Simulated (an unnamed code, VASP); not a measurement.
# Cross-check of SnS2 between VASP and the unnamed code, part 3 of 3

Wanted: the spread between two codes on one cell, functional and k mesh. The cell is taken from a series of runs on this material, whose earlier steps may have relaxed, scaled, displaced or heated it; both programs get it as it stands.

VASP 6.6.1 and the unnamed code.

So far: VASP: zone-centre phonons, PBE, pair 1; the unnamed code: zone-centre phonons, PBE, pair 1; Differences; the unnamed code: zone-centre phonons, PBE, pair 2; VASP: zone-centre phonons, PBE, pair 2; Side by side.

**8. VASP: zone-centre phonons, PBE, pair 3**

Level of this step: PBE; plane waves and PAW (Sn_d, S) (VASP).

Second derivatives magnify differences that forces hide, and they need a tight electronic threshold.

INCAR

```
SYSTEM = SnS2
PREC = Accurate
ENCUT = 500
EDIFF = 1E-08
NELM = 120
ISMEAR = 0
SIGMA = 0.01
LREAL = .FALSE.
ALGO = Normal
GGA = PE
NBANDS = 19
LORBIT = 11
LWAVE = .FALSE.
LCHARG = .FALSE.
ISIF = 2
LDIPOL = .TRUE.
IDIPOL = 3
DIPOL = 0.5 0.5 0.333
LVHAR = .TRUE.
IBRION = 8
LASPH = .TRUE.
GGA_COMPAT = .FALSE.
EFERMI = MIDGAP
NELMDL = -8
KPAR = 2
```

POSCAR

```
SnS2
1.0
    3.7231240474      0.0000000000      0.0000000000
   -1.8615620237      3.2243200065      0.0000000000
    0.0000000000      0.0000000000     30.0000000000
Sn S
1 2
Direct
    0.3333333333      0.6666666667      0.3333333333
    0.6666666667      0.3333333333      0.3869279010
    0.6666666667      0.3333333333      0.2797387657
```

KPOINTS

```
Automatic mesh
0
Gamma
9 9 1
0 0 0
```

The projector-augmented-wave data sets are Sn_d and S (PBE family, release 64).

Command:

```sh
mpirun -np 2 vasp_std
```

Numbers of over 12 decimals in the logs are rounded to 6 here.

What it wrote:

```text
[... set-up lines as in an earlier step ...]
 entering main loop
       N       E                     dE             d eps       ncg     rms          rms(c)
DAV:   1     0.178501887296E+03    0.17850E+03   -0.10190E+04   552   0.990E+02
DAV:   2     0.105634736062E+02   -0.16794E+03   -0.16469E+03   621   0.219E+02
DAV:   3    -0.122246703706E+02   -0.22788E+02   -0.22703E+02   559   0.900E+01
DAV:   4    -0.129322260129E+02   -0.70756E+00   -0.70657E+00   655   0.198E+01
[...]
DAV:  27    -0.122894439677E+02   -0.20180E-07    0.93924E-11   452   0.692E-05    0.294E-05
DAV:  28    -0.122894439804E+02   -0.12629E-07    0.26434E-10   419   0.322E-05    0.389E-05
DAV:  29    -0.122894439874E+02   -0.70659E-08    0.27008E-10   393   0.262E-05
   1 F= -.12289444E+02 E0= -.12289444E+02  d E =0.000000E+00
 Linear response reoptimize wavefunctions to high precision
DAV:   1    -0.122894439895E+02   -0.20914E-08    0.29038E-10   395   0.149E-05
DAV:   2    -0.122894439894E+02    0.80036E-10    0.30397E-10   315   0.716E-06
 Linear response DOF=           4
 Linear response progress:
[...]
RMM:  11    -0.101509754370E+00   -0.21413E-06    0.55924E-08  3259   0.373E-05    0.158E-05
RMM:  12    -0.101509741437E+00    0.12933E-07    0.21376E-07  3352   0.190E-05    0.412E-06
RMM:  13    -0.101509743386E+00   -0.19491E-08   -0.27877E-08  3376   0.582E-06    0.944E-07
 first order change of Fermi-energy  -0.23387E-04
 force on displaced ion       2 direction 1 :   0.109  -0.000  -0.000
 Linear response progress:
  Degree of freedom:   4/  4
       N       E                     dE             d eps       ncg     rms          rms(c)
RMM:   1    -0.161980377046E+00   -0.16198E+00   -0.10469E-01  1086   0.205E+00
RMM:   2    -0.133458796389E+00    0.28522E-01   -0.13578E-02   930   0.613E-01    0.250E-01
RMM:   3    -0.131699100153E+00    0.17597E-02   -0.62046E-03   849   0.281E-01    0.162E-01
RMM:   4    -0.130898953551E+00    0.80015E-03   -0.82240E-04   865   0.130E-01    0.545E-02
[...]
RMM:  22    -0.131391226132E+00   -0.58850E-07    0.78649E-09   829   0.362E-06    0.460E-07
RMM:  23    -0.131391263408E+00   -0.37276E-07    0.10536E-08   808   0.301E-06    0.285E-07
RMM:  24    -0.131391264514E+00   -0.11061E-08    0.42401E-09   545   0.140E-06    0.101E-07
 first order change of Fermi-energy  -0.63869E+00
 force on displaced ion       2 direction 3 :   0.000  -0.000 -12.015
 Linear response finished
```

From OUTCAR (step 8):

```text
  Total       -2.1997591     -2.1997591     -0.0524407      0.0000000     -0.0000000      0.0000000
  in kB       -9.7863061     -9.7863061     -0.2332988      0.0000000     -0.0000000      0.0000000
  external PRESSURE =      -6.6019704 kB  Pullay stress =       0.0000000 kB

 POSITION                                       TOTAL-FORCE (eV/Angst)
 -----------------------------------------------------------------------------------
     -0.00000      2.14955     10.00000         0.000000     -0.000000     -0.000000
      1.86156      1.07477     11.60784        -0.000000      0.000000     -0.008248
      1.86156      1.07477      8.39216        -0.000000      0.000000      0.008248
 -----------------------------------------------------------------------------------
    total drift:                                0.000000     -0.000000     -0.000006

[... 2 further parts left out ...]
```

**9. The unnamed code: zone-centre phonons, PBE, pair 3**

The same cell, functional and mesh now go to the unnamed code, which takes its cutoff from its data sets.

The cell is taken from a series of runs on this material, whose earlier steps may have relaxed, scaled, displaced or heated it; both programs get it as it stands.

input.yaml

```yaml
crystal:
  lattice:
    - [3.7231240474, 0.0, 0.0]
    - [-1.8615620237, 3.2243200065, 0.0]
    - [0.0, 0.0, 30.0]
  atoms:
    - { symbol: Sn, position: [0.3333333333, 0.6666666667, 0.3333333333] }
    - { symbol: S, position: [0.6666666667, 0.3333333333, 0.386927901] }
    - { symbol: S, position: [0.6666666667, 0.3333333333, 0.2797387657] }
  periodic: [true, true, false]
kpoints:
  mp_grid: { grid: [9, 9, 1] }
hamiltonian:
  xc: pbe
  pseudopotentials: { kind: paw, paw: { folder: soft_1 } }
scf:
  occupations: { method: fixed }
output:
  eigenvalues: true
phonons:
  method: dfpt
```

Command:

```sh
dft run input.yaml --threads 4 --pin off --max-ram 16384MiB --backend cpu --events-out ev --progress --plain --runs-dir out
```

What it wrote:

```text
[...]
Crystal: 3 atoms, lattice volume = 360.136 Å³
Basis set: ecut = 420 eV, 7085 PW (Γ), exchange–correlation on 50×50×432 points (8 copies of the dense FFT grid, shifted against one another)
Bands: 17, of which v1, the nominal top of the filled ones, is band 13 counted from 1 (12 counted from 0)
Symmetry: 12 space group operations
k-points: 25 of 81 (irreducible under 2 space group operations, time reversal used)
[...]
k-point 2: bands = [... 9 lower, -8.4728, -8.0691, -7.1713, -6.8702, -4.9643, -2.8554, -1.1958, -1.1736]
  k-point 24: bands = [... 9 lower, -9.5814, -9.5561, -7.7459, -6.7579, -4.9104, -2.8874, -1.2495, -0.5445]
[...]
ASR residual: 2.382e-4 → 0.000e0 eV/Å²; symmetrization residual: 7.892e-6 eV/Å²
  ASR residual per site (eV/Å²): 2.38e-4 1.42e-4 1.42e-4
  Γ frequencies (cm⁻¹): -138.60 -138.60 0.00 0.00 0.00 167.53 167.53 311.51 342.80
[...]
[key lines of the parts left out:]
SCF converged after 9 iterations
Free energy (F): -7828.635343 eV
Fermi energy:    -6.547307 eV
```

It took 29 s on 4 threads of Arm Neoverse V1, shared host; peak memory 1 GiB.

**10. Side by side**

Both answers:

```
                              quantity  unnamed  VASP  difference
frequency 3 of the sorted lists (cm⁻¹)     0.0  -56.0       +56.0
```

That frequency is where the two lists differ most. Here are all the zone-centre modes by rising frequency (cm⁻¹; imaginary ones negative). Three are rigid translations and should lie at zero:

```
program                                                        modes
 unnamed   -138.6, -138.6, 0.0, 0.0, 0.0, 167.5, 167.5, 311.5, 342.8
   VASP  -140.8, -140.8, -56.0, 0.0, 0.0, 166.3, 166.3, 330.3, 342.5
```

Not compared: the zone-centre modes one by one (VASP has an acoustic mode far from zero). Where the cell holds vacuum, a pressure given here is an average over it and none of the material.

**11. Results**

| Property | Result |
| --- | --- |
| difference in frequency 3 of the sorted lists (zone-centre phonons, PBE, pair 1) | 55 cm⁻¹ |
| difference in frequency 3 of the sorted lists (zone-centre phonons, PBE, pair 2) | 55 cm⁻¹ |
| difference in frequency 3 of the sorted lists (zone-centre phonons, PBE, pair 3) | 56 cm⁻¹ |

The difference in frequency 3 of the sorted lists is 55 cm⁻¹ (zone-centre phonons, PBE, pair 1). What causes the difference of the zone-centre phonons, PBE, pair 1 pair stays open here. What causes the difference of the zone-centre phonons, PBE, pair 2 pair stays open here. What causes the difference of the zone-centre phonons, PBE, pair 3 pair stays open here. 1 further pair of this series is not shown here. How closely two codes agree says nothing of how well the functional describes the real material.

**Rerun: the dipole correction in a response run**

Steps 2 and 6, named below, aren't in this part.

The input of VASP's phonon run in step 8 combines linear response (IBRION = 8) with the dipole correction (LDIPOL). VASP doesn't warn of that, but in this version the combination can spoil the modes that move atoms along the normal. The modes show it: a free slab can be moved in any direction at no cost, so three of them must be zero, yet only two lie within 10 cm⁻¹ of zero.

The rerun leaves the dipole correction out. Changes to INCAR:

```diff
-LDIPOL = .TRUE.
-IDIPOL = 3
-DIPOL = 0.5 0.5 0.333
-LVHAR = .TRUE.
-KPAR = 2
+KPAR = 4
```

KPAR shares the k points among the ranks. Before and after:

| run | LDIPOL |
| --- | --- |
| first run | on |
| rerun | off |
| finite displacements | on |

The modes in cm⁻¹, with imaginary ones negative and each column sorted, so that a row need not be the same vibration throughout:

| no. | first run | rerun | finite displacements | unnamed code, unchanged |
| --- | --- | --- | --- | --- |
| 1 | -140.8 | -140.8 | -140.7 | -138.6 |
| 2 | -140.8 | -140.8 | -140.7 | -138.6 |
| 3 | -56.0 | -0.3 | -0.1 | 0.0 |
| 4 | 0.0 | 0.0 | -0.1 | 0.0 |
| 5 | 0.0 | 0.0 | -0.1 | 0.0 |
| 6 | 166.3 | 166.3 | 166.5 | 167.5 |
| 7 | 166.3 | 166.3 | 166.5 | 167.5 |
| 8 | 330.3 | 311.4 | 312.2 | 311.5 |
| 9 | 342.5 | 342.4 | 342.5 | 342.8 |

Finite displacements (IBRION = 6) are an independent check, and do work with the dipole correction. Row by row, the rerun and that check differ by at most 0.8 cm⁻¹. The first run was on 2 MPI ranks of Intel Xeon Platinum 8375C at 2.90GHz (Ice Lake), shared host. The new runs used another build of VASP 6.6.1, on 4 MPI ranks of AMD EPYC (Zen 3) in a virtual machine, shared host.

Other runs of this study shared this setting, and were rerun too (modes are numbered from the lowest):

| run | quantity | first | rerun |
| --- | --- | --- | --- |
| PBE phonon run, first cell vector 3.795 Å (step 2) | mode 3 (cm⁻¹) | -55.5 | -0.5 |
|  | mode 8 (cm⁻¹) | 333.9 | 315.1 |
| PBE phonon run, first cell vector 3.615 Å (step 6) | mode 3 (cm⁻¹) | -55.5 | -0.4 |
|  | mode 8 (cm⁻¹) | 334.0 | 315.3 |

Row by row, the first run and the rerun differ most at no. 3 (-56.0 against -0.3 cm⁻¹) and no. 8 (330.3 against 311.4 cm⁻¹). Row by row, the rerun and the unnamed code differ by at most 2.2 cm⁻¹. These values supersede the first ones. Other numbers and conclusions above still rest on the first settings, and may be off too.

[Lines on the potential files, build, host, timing and source positions are cut from VASP's logs without a mark.]

[Logs are printed without paths, hosts, clocks, repeated set-up lines and the standing remarks that a program may print on its own settings, such as how far it seeks lower states.]

[Hosts, paths, dates, database ids (printed as entryN), source tags and the programs' standing remarks are cut or masked in the printed files.]

[VASP runs that did not converge can be left out without a line of their own.]
